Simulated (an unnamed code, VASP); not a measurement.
# Ti2NF2 in two plane-wave programs, part 2 of 2

One calculation is typed for both programs; each brings its own data sets. How far apart do they land? The cell is taken from a series of runs on this material, whose earlier steps may have relaxed, scaled, displaced or heated it; both programs get it as it stands.

VASP 6.6.1 and the unnamed code.

So far: The structure; VASP: zone-centre phonons, PBEsol.

### 2. VASP: zone-centre phonons, PBEsol (continued)

Level of this step: PBEsol, no spin polarisation; plane waves and PAW (N, Ti_sv, F) (VASP).

Numbers of over 12 decimals in the logs are rounded to 6 here.

Parts of OUTCAR (step 2):

```text
ion  position               nearest neighbor table
   1  0.000  0.000  0.301-   3 2.04   2 2.04   3 2.04   2 2.04   3 2.04   2 2.04
   2  0.333  0.667  0.333-   1 2.04   1 2.04   1 2.04   4 2.14   4 2.14   4 2.14   3 2.75   3 2.75
                             3 2.75
   3  0.667  0.333  0.269-   1 2.04   1 2.04   1 2.04   5 2.14   5 2.14   5 2.14   2 2.75   2 2.75
                             2 2.75
   4  0.667  0.333  0.371-   2 2.14   2 2.14   2 2.14
   5  0.333  0.667  0.232-   3 2.14   3 2.14   3 2.14

  LATTYP: Found a hexagonal cell.
 ALAT       =     3.0153097645
 C/A-ratio  =    11.0104773947

 Subroutine GETGRP returns: Found 12 space group operations
 (whereof  6 operations were pure point group operations)

The static configuration has the point symmetry C_3v.
 The point group associated with its full space group is D_3d.

 Found     37 irreducible k-points:

   k-points           NKPTS =     37   k-points in BZ     NKDIM =     37   number of bands    NBANDS=     27

   dimension x,y,z NGX =    24 NGY =   24 NGZ =  270
   dimension x,y,z NGXF=    48 NGYF=   48 NGZF=  540

   ENCUT  =  600.0 eV  44.10 Ry    6.64 a.u.   6.02  6.02 66.31*2*pi/ulx,y,z

   NELECT =      43.0000    total number of electrons

 k-points in reciprocal lattice and weights: Automatic mesh
   0.00000000  0.00000000  0.00000000       0.003
   0.05555556  0.00000000  0.00000000       0.019
   0.11111111  0.00000000  0.00000000       0.019
   0.16666667  0.00000000  0.00000000       0.019
   0.22222222  0.00000000  0.00000000       0.019
   0.27777778  0.00000000  0.00000000       0.019
   0.33333333  0.00000000  0.00000000       0.019
   0.38888889  0.00000000  0.00000000       0.019
   0.44444444  0.00000000  0.00000000       0.019
[...]
0.33333333  0.27777778  0.00000000       0.037
   0.33333333  0.33333333  0.00000000       0.006

 dipolmoment           0.000000      0.000000     -0.000002 electrons x Angstroem

[... 18 lines left out ...]
      1.507655  0.870445  8.935310     0.225550   -0.115024    0.000000
      1.507655  0.870445 12.301273    -0.000397    0.000203   -0.000000
     -0.000000  1.740890  7.698727    -0.000397    0.000203    0.000000

   3 f  =   20.844034 THz   130.966929 2PiTHz  695.282141 cm-1    86.203960 meV
             X         Y         Z           dx          dy          dz
      0.000000  0.000000 10.000000    -0.424186   -0.831781    0.000000
     -0.000000  1.740890 11.064690     0.115024    0.225550   -0.000000
      1.507655  0.870445  8.935310     0.115024    0.225550   -0.000000
      1.507655  0.870445 12.301273    -0.000203   -0.000397    0.000000
     -0.000000  1.740890  7.698727    -0.000203   -0.000397   -0.000000

   4 f  =   15.374126 THz    96.598485 2PiTHz  512.825654 cm-1    63.582249 meV
             X         Y         Z           dx          dy          dz
      0.000000  0.000000 10.000000    -0.000000   -0.000000    0.000000
     -0.000000  1.740890 11.064690    -0.000000   -0.000000    0.479278
      1.507655  0.870445  8.935310    -0.000000   -0.000000   -0.479278
      1.507655  0.870445 12.301273     0.000000    0.000000   -0.519896
     -0.000000  1.740890  7.698727     0.000000   -0.000000    0.519896

   5 f  =   14.405503 THz    90.512447 2PiTHz  480.515868 cm-1    59.576348 meV
             X         Y         Z           dx          dy          dz
      0.000000  0.000000 10.000000     0.000000    0.000000   -0.404346
     -0.000000  1.740890 11.064690     0.000000    0.000000   -0.360035
      1.507655  0.870445  8.935310     0.000000    0.000000   -0.360035
      1.507655  0.870445 12.301273    -0.000000   -0.000000    0.537240
     -0.000000  1.740890  7.698727    -0.000000    0.000000    0.537240

   6 f  =    9.185488 THz    57.714125 2PiTHz  306.394906 cm-1    37.988110 meV
             X         Y         Z           dx          dy          dz
      0.000000  0.000000 10.000000    -0.000000    0.000000    0.000000
     -0.000000  1.740890 11.064690     0.491695   -0.250751   -0.000000
      1.507655  0.870445  8.935310    -0.491695    0.250751    0.000000
      1.507655  0.870445 12.301273    -0.393750    0.200802   -0.000000
     -0.000000  1.740890  7.698727     0.393750   -0.200802    0.000000

   7 f  =    9.185488 THz    57.714125 2PiTHz  306.394906 cm-1    37.988110 meV
             X         Y         Z           dx          dy          dz
      0.000000  0.000000 10.000000     0.000000   -0.000000    0.000000
     -0.000000  1.740890 11.064690    -0.250751   -0.491695   -0.000000
      1.507655  0.870445  8.935310     0.250751    0.491695    0.000000
      1.507655  0.870445 12.301273     0.200802    0.393750   -0.000000
     -0.000000  1.740890  7.698727    -0.200802   -0.393750    0.000000

   8 f  =    8.612790 THz    54.115752 2PiTHz  287.291734 cm-1    35.619619 meV
             X         Y         Z           dx          dy          dz
      0.000000  0.000000 10.000000     0.162668   -0.082957   -0.000000
     -0.000000  1.740890 11.064690     0.298988   -0.152478    0.000000
      1.507655  0.870445  8.935310     0.298988   -0.152478   -0.000000
      1.507655  0.870445 12.301273    -0.542380    0.276603    0.000000
     -0.000000  1.740890  7.698727    -0.542380    0.276603   -0.000000

   9 f  =    8.612790 THz    54.115752 2PiTHz  287.291734 cm-1    35.619619 meV
             X         Y         Z           dx          dy          dz
      0.000000  0.000000 10.000000    -0.082957   -0.162668   -0.000000
     -0.000000  1.740890 11.064690    -0.152478   -0.298988    0.000000
      1.507655  0.870445  8.935310    -0.152478   -0.298988   -0.000000
      1.507655  0.870445 12.301273     0.276603    0.542380    0.000000
     -0.000000  1.740890  7.698727     0.276603    0.542380   -0.000000

  10 f  =    7.399121 THz    46.490048 2PiTHz  246.808109 cm-1    30.600292 meV
             X         Y         Z           dx          dy          dz
      0.000000  0.000000 10.000000    -0.000000    0.000000    0.000000
     -0.000000  1.740890 11.064690     0.000000   -0.000000    0.519896
      1.507655  0.870445  8.935310    -0.000000    0.000000   -0.519896
      1.507655  0.870445 12.301273     0.000000   -0.000000    0.479278
     -0.000000  1.740890  7.698727     0.000000    0.000000   -0.479278

  11 f  =    6.113993 THz    38.415349 2PiTHz  203.940844 cm-1    25.285431 meV
             X         Y         Z           dx          dy          dz
      0.000000  0.000000 10.000000     0.000000    0.000000    0.000000
     -0.000000  1.740890 11.064690    -0.393750    0.200801    0.000000
      1.507655  0.870445  8.935310     0.393750   -0.200801   -0.000000
      1.507655  0.870445 12.301273    -0.491695    0.250751    0.000000
     -0.000000  1.740890  7.698727     0.491695   -0.250751   -0.000000

  12 f  =    6.113993 THz    38.415349 2PiTHz  203.940844 cm-1    25.285431 meV
             X         Y         Z           dx          dy          dz
      0.000000  0.000000 10.000000     0.000000   -0.000000   -0.000000
     -0.000000  1.740890 11.064690    -0.200801   -0.393750   -0.000000
      1.507655  0.870445  8.935310     0.200801    0.393750    0.000000
      1.507655  0.870445 12.301273    -0.250751   -0.491695   -0.000000
     -0.000000  1.740890  7.698727     0.250751    0.491695    0.000000

  13 f/i=    0.018074 THz     0.113563 2PiTHz    0.602885 cm-1     0.074748 meV
             X         Y         Z           dx          dy          dz
      0.000000  0.000000 10.000000    -0.173180   -0.254701    0.000000
     -0.000000  1.740890 11.064690    -0.319682   -0.470167    0.000000
      1.507655  0.870445  8.935310    -0.319682   -0.470167   -0.000000
      1.507655  0.870445 12.301273    -0.202194   -0.297375    0.000000
     -0.000000  1.740890  7.698727    -0.202194   -0.297375   -0.000000

  14 f/i=    0.018074 THz     0.113563 2PiTHz    0.602885 cm-1     0.074748 meV
             X         Y         Z           dx          dy          dz
      0.000000  0.000000 10.000000    -0.254701    0.173180   -0.000000
     -0.000000  1.740890 11.064690    -0.470167    0.319682   -0.000000
      1.507655  0.870445  8.935310    -0.470167    0.319682    0.000000
      1.507655  0.870445 12.301273    -0.297375    0.202194   -0.000000
     -0.000000  1.740890  7.698727    -0.297375    0.202194    0.000000

  15 f/i=   14.010954 THz    88.033417 2PiTHz  467.355103 cm-1    57.944622 meV
             X         Y         Z           dx          dy          dz
      0.000000  0.000000 10.000000    -0.000000    0.000000   -0.691262
     -0.000000  1.740890 11.064690    -0.000000    0.000000   -0.264327
      1.507655  0.870445  8.935310    -0.000000    0.000000   -0.264327
      1.507655  0.870445 12.301273    -0.000000   -0.000000   -0.437275
     -0.000000  1.740890  7.698727    -0.000000    0.000000   -0.437275

 ELASTIC MODULI CONTR FROM IONIC RELAXATION (kBar)
 Direction    XX          YY          ZZ          XY          YZ          ZX
 --------------------------------------------------------------------------------
 XX        -600.1362   -540.3121   -710.2187      0.0000     88.3116     -0.0000
 YY        -540.3121   -600.1362   -710.2187      0.0000    -88.3116      0.0000
 ZZ        -710.2187   -710.2187   -930.4028      0.0000     -0.0000      0.0000
 XY           0.0000      0.0000      0.0000    -29.9121      0.0000     91.7629
 YZ          88.3116    -88.3116     -0.0000      0.0000   -275.5632      0.0000
 ZX          -0.0000      0.0000      0.0000     91.7629      0.0000   -301.9278
 --------------------------------------------------------------------------------

 vacuum level on the upper side and lower side of the slab         2.573         2.573
```

This run has no spin polarisation, so a moment on Ti, if there is one, isn't seen. Its electron count is odd, so without a moment it is a metal by construction. Energies printed during the response cycles are not total energies of the cell. The PAW data sets were made with PBE, which is usual practice but a small mismatch for other functionals.

### 3. The unnamed code: zone-centre phonons, PBEsol

The unnamed code runs on its default PAW (the set named soft_2) files.

The same cell, functional, mesh and smearing now go to the unnamed code, which takes its cutoff from its data sets.

input.yaml

```yaml
crystal:
  lattice:
    - [3.0153097645, 0.0, 0.0]
    - [-1.5076548823, 2.6113348563, 0.0]
    - [0.0, 0.0, 33.2]
  atoms:
    - { symbol: "N", position: [0.0, 0.0, 0.3012048193] }
    - { symbol: Ti, position: [0.3333333333, 0.6666666667, 0.3332737916] }
    - { symbol: Ti, position: [0.6666666667, 0.3333333333, 0.269135847] }
    - { symbol: F, position: [0.6666666667, 0.3333333333, 0.370520269] }
    - { symbol: F, position: [0.3333333333, 0.6666666667, 0.2318893696] }
  periodic: [true, true, false]
kpoints:
  mp_grid: { grid: [18, 18, 1] }
hamiltonian:
  xc: pbesol
scf:
  occupations: { method: methfessel_paxton, width: 0.15 }
output:
  eigenvalues: true
phonons:
  method: dfpt
```

Started as:

```sh
$ dft run input.yaml --threads 8 --pin off --max-ram 14336MiB --backend cpu --events-out ev --progress --plain --runs-dir out
```

Log:

```text
Warning: crystal.symmetry: narrowed to the stabiliser of the run's FFT grids — unitary ops 12 → 6. A phonons.method: dfpt run fills in the rows of the dynamical matrix that it does not solve by its symmetry operations, which is exact only for operations that map its FFT grids onto themselves: filled in by any other, the frequencies could depend on the order in which like atoms are typed, or, by more than the grids' own error, on where the crystal sits among the grids' points. Excluded: 6 operations. The run can therefore solve more perturbations, solve them on more k-points, or both, and cost more. [rest of the remark cut]
Engine: dft, aarch64-unknown-linux-gnu
Pseudopotentials: kind: paw
Pseudopotential: N, paw, valence charge 5, recommended cutoff 420 eV (normal), N.paw
Pseudopotential: Ti, paw, valence charge 12, recommended cutoff 420 eV (normal), Ti.paw
Pseudopotential: F, paw, valence charge 7, recommended cutoff 420 eV (normal), F.paw
Functional definition: PBEsol
  exchange = pbesol_x
  correlation = pbesol_c
Crystal: 5 atoms, lattice volume = 261.416 Å³
Basis set: ecut = 420 eV, 5007 PW (Γ), exchange–correlation on 48×48×450 points (8 copies of the dense FFT grid, shifted against one another)
Bands: 27, of which v1, the nominal top of the filled ones, is band 22 counted from 1 (21 counted from 0)
Symmetry: 12 space group operations
k-points: 91 of 324 (irreducible under 2 space group operations, time reversal used)
Non-local potential: N, projectors of the file, l = 0: 2, l = 1: 2, l = 2: 1
Non-local potential: Ti, projectors of the file, l = 0: 3, l = 1: 2, l = 2: 3, l = 3: 1
Non-local potential: F, projectors of the file, l = 0: 2, l = 1: 2, l = 2: 1
PAW form: soft (Blöchl's): semilocal exchange-correlation on the pseudo side does not see the compensation charge
PAW frozen core: N, regenerated for the run's functional, and the local potential with it (the file was generated under x = pbe(κ = 0.804, μ = 0.219515), c = pbe(β = 0.066725))
PAW frozen core: Ti, regenerated for the run's functional, and the local potential with it (the file was generated under x = pbe(κ = 0.804, μ = 0.219515), c = pbe(β = 0.066725))
PAW frozen core: F, regenerated for the run's functional, and the local potential with it (the file was generated under x = pbe(κ = 0.804, μ = 0.219515), c = pbe(β = 0.066725))
PAW one-centre angular grid: N, 110 points (default); XC on 64 Gauss nodes
PAW one-centre angular grid: Ti, 590 points (default); XC on 64 Gauss nodes
PAW one-centre angular grid: F, 110 points (default); XC on 64 Gauss nodes
Initial density: superposition of atomic densities (neutral atoms: chi_scale 0, normalization atom), corrected by the library's trained network
Initial wavefunctions: pseudopotential atomic-orbital guess
Functional: x = pbesol(κ = 0.804, μ = 0.123457), c = pbesol(β = 0.046)
SCF iter   1: F=—  HF=-6934.511699 eV  |F-HF|=—  |Δ(HF+E_count)|=         —  Δρ=5.57e-3  dr2=5.40e-2  ethr=1.77e-3  ⟨swp⟩=10.7  Hψ=17143  notcnv=0
preconditioner: auto → LDOS  [metal: Δε(μ)=0.020 eV  Ē_g=11.169 eV  σ=0.150 eV  W_gap=0.11  n_scr=20 (ndim 8)  ℏωp=11.9 eV  f_vac=0.786  D(μ)=2.13/eV (n_scr^D=12)  β→1.0]
SCF iter   2: F=—  HF=-6934.511865 eV  |F-HF|=—  |Δ(HF+E_count)|=   1.66e-4  S|Δr|=    0.00e0  Δρ=4.85e-3  dr2=3.34e-2  ethr=1.26e-4  ⟨swp⟩=3.0  Hψ=6965  notcnv=0  defer=56
SCF iter   3: F=—  HF=-6934.500846 eV  |F-HF|=—  |Δ(HF+E_count)|=   1.10e-2  S|Δr|=    0.00e0  Δρ=4.20e-4  dr2=3.50e-4  ethr=7.77e-5  ⟨swp⟩=3.4  Hψ=5830  notcnv=0  defer=56
SCF iter   4: F=—  HF=-6934.501014 eV  |F-HF|=—  |Δ(HF+E_count)|=   1.67e-4  S|Δr|=    0.00e0  Δρ=1.36e-4  dr2=3.98e-5  ethr=8.14e-7  ⟨swp⟩=3.7  Hψ=5728  notcnv=0  defer=56
SCF iter   5: F=—  HF=-6934.501033 eV  |F-HF|=—  |Δ(HF+E_count)|=   1.90e-5  S|Δr|=    0.00e0  Δρ=3.13e-5  dr2=1.46e-6  ethr=9.27e-8  ⟨swp⟩=3.0  Hψ=4810  notcnv=0  defer=56
SCF iter   6: F=—  HF=-6934.501025 eV  |F-HF|=—  |Δ(HF+E_count)|=   7.22e-6  S|Δr|=    0.00e0  Δρ=1.21e-5  dr2=3.20e-7  ethr=3.39e-9  ⟨swp⟩=3.7  Hψ=5857  notcnv=0  defer=56
SCF iter   7: F=—  HF=-6934.501026 eV  |F-HF|=—  |Δ(HF+E_count)|=   3.42e-7  S|Δr|=    0.00e0  Δρ=2.61e-6  dr2=8.01e-9  ethr=7.44e-10  ⟨swp⟩=3.0  Hψ=4292  notcnv=0  defer=56
SCF iter   8: F=—  HF=-6934.501026 eV  |F-HF|=—  |Δ(HF+E_count)|=   1.79e-7  S|Δr|=    0.00e0  Δρ=7.58e-7  dr2=1.33e-9  ethr=1.86e-11  ⟨swp⟩=3.5  Hψ=5779  notcnv=0  defer=56
SCF iter   9: F=—  HF=-6934.501026 eV  |F-HF|=—  |Δ(HF+E_count)|=   2.11e-8  S|Δr|=    0.00e0  Δρ=1.75e-7  dr2=5.15e-11  ethr=3.10e-12  ⟨swp⟩=3.1  Hψ=5218  notcnv=0  defer=56
SCF iter  10: F=-6934.501026 eV  HF=-6934.501026 eV  |F-HF|=1.55e-11  |Δ(HF+E_count)|=  8.19e-10  S|Δr|=    0.00e0  Δρ=2.85e-8  dr2=1.14e-12  ethr=1.00e-12  ⟨swp⟩=17.5  Hψ=20078  notcnv=0
SCF 1 converged in 10 iterations: F = -6934.501026 eV  dr2 = 1.14e-12
  greatest PAW one-centre occupation: 0.999 electrons in one spin orbital (limit 2), on the Ti atom at site 2 (counted from 0), in its partial waves of l = 0
DFPT response loops at Γ: preconditioner auto → none (partly filled bands, converged f_vac=0.786); β = 0.50; Broyden in place of MSR1
SCF converged after 10 iterations
Stability not checked: this state was not tested for a lower state beside it, because cold or Methfessel-Paxton smearing, or corrected tetrahedra, fill the levels in a way that the test cannot read (fill_not_monotonic; see scf.lower_state_search)
Free energy (F): -6934.501026 eV
Harris-Foulkes:  -6934.501026 eV  (|F-HF|=1.55e-11)
Internal energy: -6934.498284 eV  (E = F + TS)
E sigma→0 (E₀):  -6934.500340 eV
Entropy (-TS):   -0.002742 eV (-0.548 meV/atom)
Fermi energy:    -4.332446 eV
--- Per-component energies (eV) ---
  E_band       = -1087.062935
  E_kinetic    = 1095.728278
  E_local      = -140124.464443  (includes V_loc(G=0)·N_el)
  E_nonlocal   = 211.033698
  E_hartree    = 69374.504320
  E_xc         = -413.575582
  E_vxc        = -526.451410  (∫ρ·V_xc dr)
  E_paw        = -2554.997056  (= ΣΔE_a)
  E_vpaw       = -491.922038  (= ΣTr[D̂ρ^β])
  E_aug_tail   = 0.004270  (compensation charges beyond the density's cutoff)
  E_ewald      = 65476.876479
  E_core_change = 0.391753  (= ΣΔE_core)
  E_smearing   = -0.002742  (= −TS)
  E_closure    = 0.000000  (closes the sum)
  Σ components = -6934.501026   (vs F -6934.501026, Δ=0.00e0)
--- Band table (eV; the first three rows and the last of 91) ---
  k-point 0: bands = [... 18 lower, -9.3216, -9.3216, -5.0252, -5.0252, -4.2954, -2.9845, -2.9845, -2.9612, ... 1 higher]
  k-point 1: bands = [... 18 lower, -9.4196, -9.3506, -5.0867, -4.9694, -4.2956, -3.0626, -2.9840, -2.9053, ... 1 higher]
  k-point 2: bands = [... 18 lower, -9.6169, -9.4269, -5.2657, -4.8094, -4.2738, -3.1494, -2.9596, -2.9399, ... 1 higher]
  k-point 90: bands = [... 18 lower, -10.3228, -9.8512, -5.3216, -4.6982, -3.0368, -2.7906, -2.6195, -2.2155, ... 1 higher]
--- Phonons (Γ-DFPT): 10 representative perturbations + reference, on 91 of 324 k-points (Σ response iterations 55) ---
  ASR residual: 2.447e-5 → 0.000e0 eV/Å²; symmetrization residual: 2.730e-5 eV/Å²
  The last average, over the group as it would stand without the narrowing to the FFT grids, took up to 1.619e-6 eV/Å² of the zone centre's force constants
  ASR residual per site (eV/Å²): 2.45e-5 3.59e-6 5.04e-6 1.89e-5 1.90e-5
  Γ frequencies (cm⁻¹): 0.00 0.00 0.00 202.55 202.55 249.88 283.27 283.27 302.63 302.63 465.02 512.24 601.19 693.39 693.39
  non-analytic LO–TO correction: not included (Born effective charges unavailable; polar crystals: no LO–TO splitting at Γ)
```

The job ended after 2.2 min (8 threads of Arm Neoverse V2, shared host).

### 4. Comparison

Known differences besides the potentials themselves: the unnamed code cuts the interaction across the vacuum, VASP repeats the sheet with a dipole correction (LDIPOL); the cutoff is 420 eV in the unnamed code and 600 eV in VASP; the unnamed code makes its cores anew for this functional, VASP keeps those of its PBE data sets. Total energies have different zeros and are not compared.

Compared:

| quantity | unnamed code | VASP | difference |
| --- | --- | --- | --- |
| frequency 1 of the sorted lists (cm⁻¹) | 0.0 | -467.4 | +467.4 |

That frequency is where the two lists differ most. Here are all the zone-centre modes by rising frequency (cm⁻¹; imaginary ones negative). Three are rigid translations and should lie at zero:

| program | modes |
| --- | --- |
| unnamed code | 0.0, 0.0, 0.0, 202.6, 202.6, 249.9, 283.3, 283.3, 302.6, 302.6, 465.0, 512.2, 601.2, 693.4, 693.4 |
| VASP | -467.4, -0.6, -0.6, 203.9, 203.9, 246.8, 287.3, 287.3, 306.4, 306.4, 480.5, 512.8, 695.3, 695.3, 701.6 |

Not compared: the zone-centre modes one by one (VASP has an acoustic mode far from zero). Where the cell holds vacuum, a pressure given here is an average over it and none of the material.

### 5. Results

```json
{"difference in frequency 1 of the sorted lists (zone-centre phonons, PBEsol)": "467 cm⁻¹"}
```

What this shows: The difference in frequency 1 of the sorted lists is 467 cm⁻¹ (zone-centre phonons, PBEsol). What causes the difference of the zone-centre phonons, PBEsol pair stays open here. How closely two codes agree says nothing of how well the functional describes the real material.

### A fault in the set-up: the dipole correction in a response run

The input of VASP's phonon run of Ti2NF2 at PBEsol combines linear response (IBRION = 8) with the dipole correction (LDIPOL). VASP doesn't warn of that, but in this version the combination can spoil the modes that move atoms along the normal. The modes show it: a free slab can be moved in any direction at no cost, so three of them must be zero, yet only two lie within 10 cm⁻¹ of zero.

The rerun leaves the dipole correction out. Changes to INCAR:

```diff
-LDIPOL = .TRUE.
-IDIPOL = 3
-DIPOL = 0.5 0.5 0.301
-LVHAR = .TRUE.
-KPAR = 2
+KPAR = 16
```

KPAR shares the k points among the ranks. The runs side by side:

| run | LDIPOL |
| --- | --- |
| first run | on |
| rerun | off |
| finite displacements | on |

The modes in cm⁻¹, with imaginary ones negative and each column sorted, so that a row need not be the same vibration throughout:

| no. | first run | rerun | finite displacements | unnamed code, unchanged |
| --- | --- | --- | --- | --- |
| 1 | -467.4 | -0.5 | -0.3 | 0.0 |
| 2 | -0.6 | -0.4 | -0.3 | 0.0 |
| 3 | -0.6 | -0.4 | -0.3 | 0.0 |
| 4 | 203.9 | 203.7 | 204.6 | 202.6 |
| 5 | 203.9 | 203.7 | 204.6 | 202.6 |
| 6 | 246.8 | 249.0 | 250.9 | 249.9 |
| 7 | 287.3 | 287.2 | 287.5 | 283.3 |
| 8 | 287.3 | 287.2 | 287.5 | 283.3 |
| 9 | 306.4 | 306.2 | 306.6 | 302.6 |
| 10 | 306.4 | 306.2 | 306.6 | 302.6 |
| 11 | 480.5 | 480.7 | 465.4 | 465.0 |
| 12 | 512.8 | 512.9 | 514.0 | 512.2 |
| 13 | 695.3 | 603.7 | 602.3 | 601.2 |
| 14 | 695.3 | 695.2 | 695.1 | 693.4 |
| 15 | 701.6 | 695.2 | 695.1 | 693.4 |

Finite displacements (IBRION = 6) are an independent check, and do work with the dipole correction. Row by row, the rerun and that check differ most at no. 11 (480.7 against 465.4 cm⁻¹). Where the two methods differ, the frequency stays in doubt. The first run was on 2 MPI ranks of AMD EPYC 9R45 (Zen 5), shared host. The new runs used another build of VASP 6.6.1, on 16 MPI ranks of AMD EPYC (Zen 5) in a virtual machine, shared host.

Row by row, the first run and the rerun differ most at no. 1 (-467.4 against -0.5 cm⁻¹) and no. 13 (695.3 against 603.7 cm⁻¹). Row by row, the rerun and the unnamed code differ most at no. 11 (480.7 against 465.0 cm⁻¹). These values supersede the first ones. Other numbers and conclusions above still rest on the first settings, and may be off too.

[Lines on the potential files, build, host, timing and source positions are cut from VASP's logs without a mark.]

[Logs are printed without paths, hosts, clocks, repeated set-up lines and the standing remarks that a program may print on its own settings, such as how far it seeks lower states.]

[Hosts, paths, dates, database ids (printed as entryN), source tags and the programs' standing remarks are cut or masked in the printed files.]

[VASP runs that did not converge can be left out without a line of their own.]
